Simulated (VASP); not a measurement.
Input of a VASP 6.6.1 run:

INCAR

```
SYSTEM = SnTe5
ALGO     = Normal         ! electronic algorithm
EDIFF    = 1E-6           ! SCF threshold, eV
EDIFFG   = -0.04          ! ionic threshold
ENCUT    = 600            ! plane-wave cutoff, eV
GGA      = PE             ! functional
IBRION   = 2              ! ionic algorithm
ISIF     = 3              ! what is computed and relaxed
ISMEAR   = 0              ! smearing method
LASPH    = .TRUE.         ! aspherical terms in the spheres
LCHARG   = .FALSE.        ! write CHGCAR
LREAL    = .FALSE.        ! projectors in reciprocal space
LWAVE    = .FALSE.        ! write WAVECAR
NELM     = 100            ! most SCF steps
NSW      = 90             ! ionic steps
PREC     = Accurate       ! precision mode
SIGMA    = 0.1            ! smearing width, eV
```

The input KPOINTS:

```
k-points
0
G
  6 6 1
  0 0 0
```

File POSCAR:

```
SnTe5
1.0
    3.6919635600      0.0000000000      0.0000000000
    0.0000000000      3.6919635600      0.0000000000
    0.0000000000      0.0000000000     15.6390387600
Sn Te
1 5
Direct
    0.5000000000      0.5000000000      0.0000000000
    0.5000000000      0.5000000000      0.3344822800
    0.5000000000      0.5000000000      0.6655177200
    0.0000000000      0.0000000000      0.1759868000
    0.0000000000      0.0000000000      0.8240132000
    0.0000000000      0.0000000000      0.5000000000
```

Potentials or basis: VASP PAW PBE potentials, release 64 (Sn_d, Te).

The run is started by

```console
$ cat potpaw_PBE.64/Sn_d/POTCAR potpaw_PBE.64/Te/POTCAR > POTCAR
$ mpirun -np 1 vasp_std > vasp.out
```

(1) Estimate the relaxed cell.

(2) What does it give for the relaxed volume?

(3) What does it give for the space group after relaxing (to 0.05 Å)?

Results:

(1) a = 3.774 Å, b = 3.774 Å, c = 12.124 Å, α = 90.00°, β = 90.00°, γ = 90.00°.

(2) 28.78 Å³/atom.

(3) P4/mmm (No. 123).

Caveat: the k points lie up to 0.52 Å⁻¹ apart in the final cell; the volume moved by over 15 % at a fixed basis, so the end points are rough.

The PBE cell relaxation behind this (6 atoms in its input) needed 17 min of wall time on one MPI rank of Intel Xeon 6975P-C. The host was shared, so the time is rough.

Refining the calculation:

There is a warning in the output of the VASP run above:

```
Your highest band is occupied at some k-points! Unless you are
performing a calculation for an insulator or semiconductor, without
unoccupied bands, you have included TOO FEW BANDS!! Please increase
the parameter NBANDS in file INCAR to ensure that the highest band
is unoccupied at all k-points. It is always recommended to include
a few unoccupied bands to accelerate the convergence of
molecular-dynamics runs (even for insulators or semiconductors),
since the presence of unoccupied bands improves wavefunction
prediction and helps to suppress 'band-crossings'.
```

With 26 bands the highest one wasn't always empty. A run without an empty band can't tell whether further states should be occupied, and if they should, its results are off.

So the calculation was run again with this line in the INCAR, all else as before:

```
NBANDS = 37
```

The warning no longer appears.

|  | first run | second run |
| --- | --- | --- |
| relaxed volume per atom (Å³) | 28.78 | 28.82 |
| relaxed length of the first cell vector (Å) | 3.774 | 3.785 |
| relaxed length of the third cell vector (Å) | 12.124 | 12.073 |

Here the values hardly move, which could only be known by checking.

Both runs used VASP 6.6.1, the later one in a build with local bug fixes. The second took 18 min on one core of an Intel Xeon Platinum 8375C, on a shared host.
